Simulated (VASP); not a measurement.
Crystal: MgO.

```xyz
8
Lattice="4.1607 0.0000 0.0000 0.0000 -4.1607 0.0000 0.0000 0.0000 -4.1607" Properties=species:S:1:pos:R:3 pbc="T T T"
Mg    0.0000   -4.1607   -4.1607
Mg    2.0804   -2.0804   -4.1607
Mg    2.0804   -4.1607   -2.0804
Mg    0.0000   -2.0804   -2.0804
O     2.0804    0.0000    0.0000
O     0.0000   -2.0804    0.0000
O     0.0000    0.0000   -2.0804
O     2.0804   -2.0804   -2.0804
```

Base run:

* Program: VASP 6.6.1
* Functional: LDA
* Potentials or basis: VASP PAW LDA potentials, release 64 (Mg, O)
* Cutoff: 520 eV
* k mesh: 6 × 6 × 6
* Occupations: gaussian, width 0.05 eV
* Spin: no spin polarisation

Its results: band gap on the k mesh 5.02 eV; pressure -1.9 GPa.

Question: The run is repeated on the same cell with these changes: potentials or basis from VASP PAW LDA potentials, release 64 (Mg, O) to VASP PAW LDA potentials, release 64 (Mg_sv, O); cutoff from 520 eV to 600 eV; further incar settings from ALGO = Normal; EDIFF = 1e-06; NBANDS = 26 to ALGO = Normal; EDIFF = 1e-06; NBANDS = 42; valence electrons from 32 to 64. What comes out?

Answer: Band gap on the k mesh 5.05 eV; pressure 0.2 GPa.

Caveats: the cutoff is under 1.25 times the usual one of these potentials, so pressure, stress and relaxed cells hold a basis-set (Pulay) error (some runs).


Follow-up:

There is a fault in the input of one of the VASP runs behind these results (MgO, LDA, 6×6×6 mesh, Mg_sv). ENCUT = 600 eV leaves little margin over the default cutoff (ENMAX) of the Mg_sv potential. An incomplete basis shows most in the stress, where it acts as a false pressure (Pulay stress), and so also in a relaxed cell. The usual choice for stresses is about 1.3 times the largest ENMAX.

So the calculation was run again with this line in the INCAR, all else as before:

```
ENCUT = 650
```

|  | first run | second run |
| --- | --- | --- |
| pressure (GPa) | 0.24 | -0.13 |
| gap on the k mesh (eV) | 5.05 | 5.05 |

With the change the pressure falls by 0.37 GPa. As far as this setting goes, the second run's values are the better ones. The other settings and the input cell are as before, and weren't tested.

Both runs used VASP 6.6.1, the later one in a build with local bug fixes that don't change this comparison. The second took 31 s on one core of an Intel Xeon 6975P-C, on a shared host.

Launch command of the runs: `mpirun -np 1 vasp_std > vasp.out`
